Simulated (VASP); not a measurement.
# MgW (P4/mmm) in VASP: single point with PBE

Aim: the single point of MgW with PBE.

All numbers are computed with VASP 6.6.1; they aren't measurements. Logs are shortened: lines on timing, memory, paths and dates and some standing lists are left out, and cuts for length are marked.

### Step 1. The cell of the first run

It takes space group P4/mmm (No. 123, tetragonal). Conventional cell: a = 3.866 Å, b = 3.866 Å, c = 2.590 Å, α = 90.00°, β = 90.00°, γ = 90.00°. Within 3.4 Å of Mg (site symmetry 4/mmm) lie 2 Mg at 2.59 Å and 4 W at 2.73 Å. Within 3.4 Å of W (site symmetry 4/mmm) lie 2 W at 2.59 Å and 4 Mg at 2.73 Å.

The cell was generated, and may not be a known phase.

### Step 2. Single point, PBE

INCAR

```
PREC = Accurate
ENCUT = 600
EDIFF = 1E-6
ISMEAR = 0
SIGMA = 0.1
LREAL = F
LASPH = T
NELM = 120
ALGO = Normal
ISIF = 2
LWAVE = F
LCHARG = F
GGA = PE
NBANDS = 19
GGA_COMPAT = F
```

KPOINTS

```
regular mesh
0
Gamma
  14 14 22
```

POSCAR

```
MgW
1.0
    3.8663676062      0.0000000000      0.0000000000
    0.0000000000      3.8663676062      0.0000000000
    0.0000000000      0.0000000000      2.5900352985
Mg W
1 1
Direct
    0.5000000000      0.5000000000      0.0000000000
    0.0000000000      0.0000000000      0.0000000000
```

Potentials or basis: VASP PAW PBE potentials, release 64 (Mg_sv, W_sv).

On the command line:

```bash
$ cat potpaw_PBE.64/Mg_sv/POTCAR potpaw_PBE.64/W_sv/POTCAR > POTCAR
$ mpirun -np 1 vasp_std > vasp.out
```

OUTCAR:

```text
PREC = Accurate
   ENCUT = 600
   EDIFF = 1E-6
   ISMEAR = 0
   LREAL = F
   LASPH = T
   NELM = 120
   ISIF = 2
   GGA = PE

 ion  position               nearest neighbor table
   1  0.500  0.500  0.000-   2 2.73   2 2.73   2 2.73   2 2.73
   2  0.000  0.000  0.000-   1 2.73   1 2.73   1 2.73   1 2.73

  LATTYP: Found a simple tetragonal cell.
 ALAT       =     3.8663676062
 C/A-ratio  =     0.6698885265

  Lattice vectors:

 A1 = (   3.8663676062,   0.0000000000,   0.0000000000)
 A2 = (   0.0000000000,   3.8663676062,   0.0000000000)
 A3 = (   0.0000000000,   0.0000000000,   2.5900352985)

Analysis of symmetry for initial positions (statically):
=====================================================================
 Subroutine PRICEL returns:
 Original cell was already a primitive cell.

 Routine SETGRP: Setting up the symmetry group for a
 simple tetragonal supercell.

 Subroutine GETGRP returns: Found 16 space group operations
 (whereof 16 operations were pure point group operations)
 out of a pool of 16 trial point group operations.

The static configuration has the point symmetry D_4h.

Analysis of symmetry for dynamics (positions and initial velocities):
=====================================================================
 Subroutine PRICEL returns:
 Original cell was already a primitive cell.

 Routine SETGRP: Setting up the symmetry group for a
 simple tetragonal supercell.

 Subroutine GETGRP returns: Found 16 space group operations
 (whereof 16 operations were pure point group operations)
 out of a pool of 16 trial point group operations.

The dynamic configuration has the point symmetry D_4h.

 Subroutine INISYM returns: Found 16 space group operations
 (whereof 16 operations are pure point group operations),
 and found     1 'primitive' translations

----------------------------------------------------------------------------------------

                                     Primitive cell

  volume of cell :      38.7179

  direct lattice vectors                    reciprocal lattice vectors
     3.866367606  0.000000000  0.000000000     0.258640694  0.000000000  0.000000000
     0.000000000  3.866367606  0.000000000     0.000000000  0.258640694  0.000000000
     0.000000000  0.000000000  2.590035299     0.000000000  0.000000000  0.386095124

  length of vectors
     3.866367606  3.866367606  2.590035299     0.258640694  0.258640694  0.386095124

  position of ions in fractional coordinates (direct lattice)
     0.500000000  0.500000000  0.000000000
     0.000000000  0.000000000  0.000000000

  ion indices of the primitive-cell ions
   primitive index   ion index
                 1           1
                 2           2

----------------------------------------------------------------------------------------

 KPOINTS: regular mesh

Automatic generation of k-mesh.
 Grid dimensions read from file:
 generate k-points for:   14   14   22

 Generating k-lattice:

  Cartesian coordinates                     Fractional coordinates (reciprocal lattice)
     0.018474335  0.000000000  0.000000000     0.071428571  0.000000000  0.000000000
     0.000000000  0.018474335  0.000000000     0.000000000  0.071428571  0.000000000
     0.000000000  0.000000000  0.017549778     0.000000000  0.000000000  0.045454545

  Length of vectors
     0.018474335  0.018474335  0.017549778

  Shift w.r.t. Gamma in fractional coordinates (k-lattice)
     0.000000000  0.000000000  0.000000000

 Subroutine IBZKPT returns following result:
 ===========================================

 Found    432 irreducible k-points:

 Following reciprocal coordinates:
            Coordinates               Weight
  0.000000  0.000000  0.000000      1.000000
  0.071429  0.000000  0.000000      4.000000
  0.142857  0.000000  0.000000      4.000000
  0.214286  0.000000  0.000000      4.000000
  0.285714  0.000000  0.000000      4.000000
  0.357143  0.000000  0.000000      4.000000
[... 16 lines left out ...]
  0.285714  0.214286  0.000000      8.000000
  0.357143  0.214286  0.000000      8.000000
 [... further k-points ...]
   k-points           NKPTS =    432   k-points in BZ     NKDIM =    432   number of bands    NBANDS=     19
   number of dos      NEDOS =    301   number of ions     NIONS =      2
   total plane-waves  NPLWV =  24576
   dimension x,y,z NGX =    32 NGY =   32 NGZ =   24
   dimension x,y,z NGXF=    64 NGYF=   64 NGZF=   48
   ions per type =               1   1
   NGX,Y,Z   is equivalent  to a cutoff of  13.76, 13.76, 15.40 a.u.
   NGXF,Y,Z  is equivalent  to a cutoff of  27.52, 27.52, 30.81 a.u.
 SYSTEM =  unknown system
   PREC   = accura    normal or accurate (medium, high low for compatibility)
   ISTART =      0    job   : 0-new  1-cont  2-samecut
   ICHARG =      2    charge: 1-file 2-atom 10-const
   ISPIN  =      1    spin polarized calculation?
   LNONCOLLINEAR =      F non collinear calculations
   LSORBIT =      F    spin-orbit coupling
   LASPH  =      T    aspherical Exc in radial PAW
   ENCUT  =  600.0 eV  44.10 Ry    6.64 a.u.   7.72  7.72  5.17*2*pi/ulx,y,z
   NELM   =    120;   NELMIN=  2; NELMDL= -5     # of ELM steps
   EDIFF  = 0.1E-05   stopping-criterion for ELM
   LREAL  =      F    real-space projection
   EDIFFG = 0.1E-04   stopping-criterion for IOM
   NSW    =      0    number of steps for IOM
   IBRION =     -1    ionic relax: 0-MD 1-quasi-New 2-CG
   NFREE  =      0    steps in history (QN), initial steepest desc. (CG)
   ISIF   =      2    stress and relaxation
   ISYM   =      2    0-nonsym 1-usesym 2-fastsym
   POTIM  = 0.5000    time-step for ionic-motion
   TEBEG  =    0.0;   TEEND  =   0.0 temperature during run
   PSTRESS=    0.0 pullay stress
   NELECT =      24.0000    total number of electrons
   NUPDOWN=      -1.0000    fix difference up-down
   EMIN   =  10.00;   EMAX   =-10.00  energy-range for DOS
   EFERMI =   0.00;   METHOD = LEGACY
   ISMEAR =     0;   SIGMA  =   0.10  broadening in eV -4-tet -1-fermi 0-gaus
   EFERMI_NEDOS =   21; number of points for ismear=-14 and -15
   IALGO  =     38    algorithm
   IMIX   =      4    mixing-type and parameters
     AMIX     =   0.40;   BMIX     =  1.00
     AMIX_MAG =   1.60;   BMIX_MAG =  1.00
  volume/ion in A,a.u.               =      19.36       130.64
  Fermi-wavevector in a.u.,A,eV,Ry     =   1.395858  2.637789 26.509859  1.948420
  Thomas-Fermi vector in A             =   2.519269
   LORBIT       =      0    0 simple, 1 ext, 2 COOP (PROOUT), +10 PAW based schemes
   GGA     = PE    functional components
   LHFCALC =     F    Hartree Fock is set to
   AEXX    =    0.0000 exact exchange contribution
   IVDW    =     0    specifies the selected vdW correction
   LEPSILON=     F    determine dielectric tensor
   LRPA    =     F    only Hartree local field effects (RPA)
 non-spin polarized calculation
 Gauss-broadening in eV      SIGMA  =   0.10
  energy-cutoff  :      600.00
  volume of cell :       38.72
 maximum number of plane-waves:      1312
 NGX is ok and might be reduce to    32
   NGX = 15   NGY = 15   NGZ = 11

 number of electron      24.0000014 magnetization

 Free energy of the ion-electron system (eV)
  ---------------------------------------------------
  ext. energy  EPLUGINS =         0.00000000
  ---------------------------------------------------
  free energy    TOTEN  =       -11.39182469 eV

  energy without entropy =      -11.38202110  energy(sigma->0) =      -11.38692290

 E-fermi :   5.5763     XC(G=0): -10.8746

 val. band max:        5.5638945865   @ k =   0.5000   0.0714   0.4545
 cond. band min:       5.5768908053   @ k =   0.4286   0.0000   0.4091
 fundamental gap:      0.0129962188
 Fermi energy:         5.5762684996

 k-point     1 :       0.0000    0.0000    0.0000
  band No.  band energies     occupation
      1     -69.6443      2.00000
      2     -68.2519      2.00000
      3     -36.4096      2.00000
      4     -36.3779      2.00000
      5     -36.3779      2.00000
      6     -32.4748      2.00000
[... 11 lines left out ...]
     18      16.1180      0.00000
     19      18.5406      0.00000

 k-point     2 :       0.0714    0.0000    0.0000
  band No.  band energies     occupation
      1     -69.6443      2.00000
      2     -68.2519      2.00000
      3     -36.4096      2.00000
      4     -36.3779      2.00000
      5     -36.3777      2.00000
      6     -32.4762      2.00000
[... 11 lines left out ...]
     18      15.9673      0.00000
     19      18.4050      0.00000

 k-point     3 :       0.1429    0.0000    0.0000
  band No.  band energies     occupation
      1     -69.6443      2.00000
      2     -68.2519      2.00000
      3     -36.4096      2.00000
      4     -36.3777      2.00000
      5     -36.3774      2.00000
      6     -32.4803      2.00000
[... 11 lines left out ...]
     18      15.6547      0.00000
     19      18.0206      0.00000

 k-point     4 :       0.2143    0.0000    0.0000
  band No.  band energies     occupation
      1     -69.6443      2.00000
      2     -68.2519      2.00000
      3     -36.4097      2.00000
      4     -36.3775      2.00000
      5     -36.3768      2.00000
      6     -32.4862      2.00000
[... 11 lines left out ...]
     18      15.6161      0.00000
     19      17.4487      0.00000

 k-point     5 :       0.2857    0.0000    0.0000
  band No.  band energies     occupation
      1     -69.6443      2.00000
      2     -68.2519      2.00000
      3     -36.4096      2.00000
      4     -36.3772      2.00000
      5     -36.3761      2.00000
      6     -32.4927      2.00000
[... 11 lines left out ...]
     18      16.1751      0.00000
     19      16.7715      0.00000

 k-point     6 :       0.3571    0.0000    0.0000
  band No.  band energies     occupation
      1     -69.6442      2.00000
      2     -68.2519      2.00000
      3     -36.4096      2.00000
      4     -36.3769      2.00000
      5     -36.3754      2.00000
      6     -32.4985      2.00000
[... 11 lines left out ...]
     18      16.0857      0.00000
     19      16.9761      0.00000

 k-point     7 :       0.4286    0.0000    0.0000
  band No.  band energies     occupation
      1     -69.6442      2.00000
      2     -68.2519      2.00000
      3     -36.4096      2.00000
      4     -36.3768      2.00000
      5     -36.3750      2.00000
      6     -32.5026      2.00000
[... 11 lines left out ...]
     18      15.5256      0.00000
     19      17.6085      0.00000

 k-point     8 :       0.5000    0.0000    0.0000
  band No.  band energies     occupation
      1     -69.6441      2.00000
      2     -68.2519      2.00000
      3     -36.4096      2.00000
      4     -36.3767      2.00000
      5     -36.3748      2.00000
      6     -32.5041      2.00000
[... 256 lines left out ...]
 k-point    20 :       0.4286    0.1429    0.0000
  band No.  band energies     occupation
      1     -69.6441      2.00000
      2     -68.2518      2.00000
      3     -36.4096      2.00000
      4     -36.3779      2.00000
      5     -36.3759      2.00000
      6     -32.5009      2.00000
[... 11 lines left out ...]
     18      15.8011      0.00000
     19      18.6841      0.00000

 k-point    21 :       0.5000    0.1429    0.0000
  band No.  band energies     occupation
      1     -69.6441      2.00000
      2     -68.2518      2.00000
      3     -36.4096      2.00000
      4     -36.3776      2.00000
      5     -36.3762      2.00000
      6     -32.5022      2.00000
[... 11 lines left out ...]
     18      15.7849      0.00000
     19      19.1513      0.00000

 k-point    22 :       0.2143    0.2143    0.0000
  band No.  band energies     occupation
      1     -69.6442      2.00000
      2     -68.2518      2.00000
      3     -36.4096      2.00000
      4     -36.3793      2.00000
      5     -36.3756      2.00000
      6     -32.4886      2.00000
[... 11 lines left out ...]
     18      15.6837      0.00000
     19      16.5001      0.00000

 k-point    23 :       0.2857    0.2143    0.0000
  band No.  band energies     occupation
      1     -69.6442      2.00000
      2     -68.2518      2.00000
      3     -36.4096      2.00000
      4     -36.3796      2.00000
      5     -36.3758      2.00000
      6     -32.4922      2.00000
[... 11 lines left out ...]
     18      15.9314      0.00000
     19      17.4192      0.00000

 k-point    24 :       0.3571    0.2143    0.0000
  band No.  band energies     occupation
      1     -69.6441      2.00000
      2     -68.2517      2.00000
      3     -36.4096      2.00000
      4     -36.3795      2.00000
      5     -36.3763      2.00000
      6     -32.4962      2.00000
[... 11 lines left out ...]
     18      16.1722      0.00000
     19      18.5394      0.00000

 [... further k-points ...]
[... 5 lines left out ...]
  --------------------------------------------------------------------------------------
  -------------------------------------------------------------------------------------
  Total       -0.0245208     -0.0245208      0.0468083      0.0000000      0.0000000      0.0000000
  in kB       -1.0146891     -1.0146891      1.9369635      0.0000000      0.0000000      0.0000000
  external PRESSURE =      -0.0308049 kB  Pullay stress =       0.0000000 kB

 VOLUME and BASIS-vectors are now :
 -----------------------------------------------------------------------------
  energy-cutoff  :      600.00
  volume of cell :       38.72
      direct lattice vectors                 reciprocal lattice vectors
     3.866367606  0.000000000  0.000000000     0.258640694  0.000000000  0.000000000
     0.000000000  3.866367606  0.000000000     0.000000000  0.258640694  0.000000000
     0.000000000  0.000000000  2.590035299     0.000000000  0.000000000  0.386095124

 POSITION                                       TOTAL-FORCE (eV/Angst)
 -----------------------------------------------------------------------------------
      1.93318      1.93318      0.00000         0.000000      0.000000      0.000000
      0.00000      0.00000      0.00000         0.000000      0.000000      0.000000
 -----------------------------------------------------------------------------------
    total drift:                                0.000000     -0.000000     -0.000000

  FREE ENERGIE OF THE ION-ELECTRON SYSTEM (eV)
  ---------------------------------------------------
  free  energy   TOTEN  =       -11.3918246917 eV

  energy  without entropy=      -11.3820211031  energy(sigma->0) =      -11.38692290
```

Wall time 3.3 min (1 thread of Intel Xeon Platinum 8488C (Sapphire Rapids), shared host); peak memory 0.47 GiB.

Results:

```yaml
Free_energy: -11.3918 eV
Pressure: 0.0 GPa
Band_gap_on_the_k_mesh: zero (bands 12 and 13 overlap by 2.41 eV)
```

Stress tensor (GPa, compression positive):
```
-0.10  0.00  0.00
 0.00 -0.10  0.00
 0.00  0.00  0.19
```

Caveat: the cutoff is under 1.25 times the usual one of these potentials, so pressure, stress and relaxed cells hold a basis-set (Pulay) error; spin-orbit coupling is left out, which moves the levels of the heavy elements.

The «fundamental gap» in VASP's log is the distance between the sampled levels on either side of the Fermi energy, which even a metal has on a finite mesh.

A closer look at the VASP input:

There is a fault in the input of the VASP run above. ENCUT = 600 eV leaves little margin over the default cutoff (ENMAX) of the Mg_sv potential. An incomplete basis shows most in the stress, where it acts as a false pressure (Pulay stress), and so also in a relaxed cell. The usual choice for stresses is about 1.3 times the largest ENMAX.

So the calculation was run again with this line in the INCAR, and nothing else changed:

```
ENCUT = 650
```

|  | first run | second run |
| --- | --- | --- |
| pressure (GPa) | 0.00 | -0.19 |

Here the changes are small in absolute terms, which could only be known by checking.

Both runs used VASP 6.6.1, the later one in a build with local bug fixes that don't change this comparison. The second took 130 s on one core of an Intel Xeon 6975P-C, on a shared host.
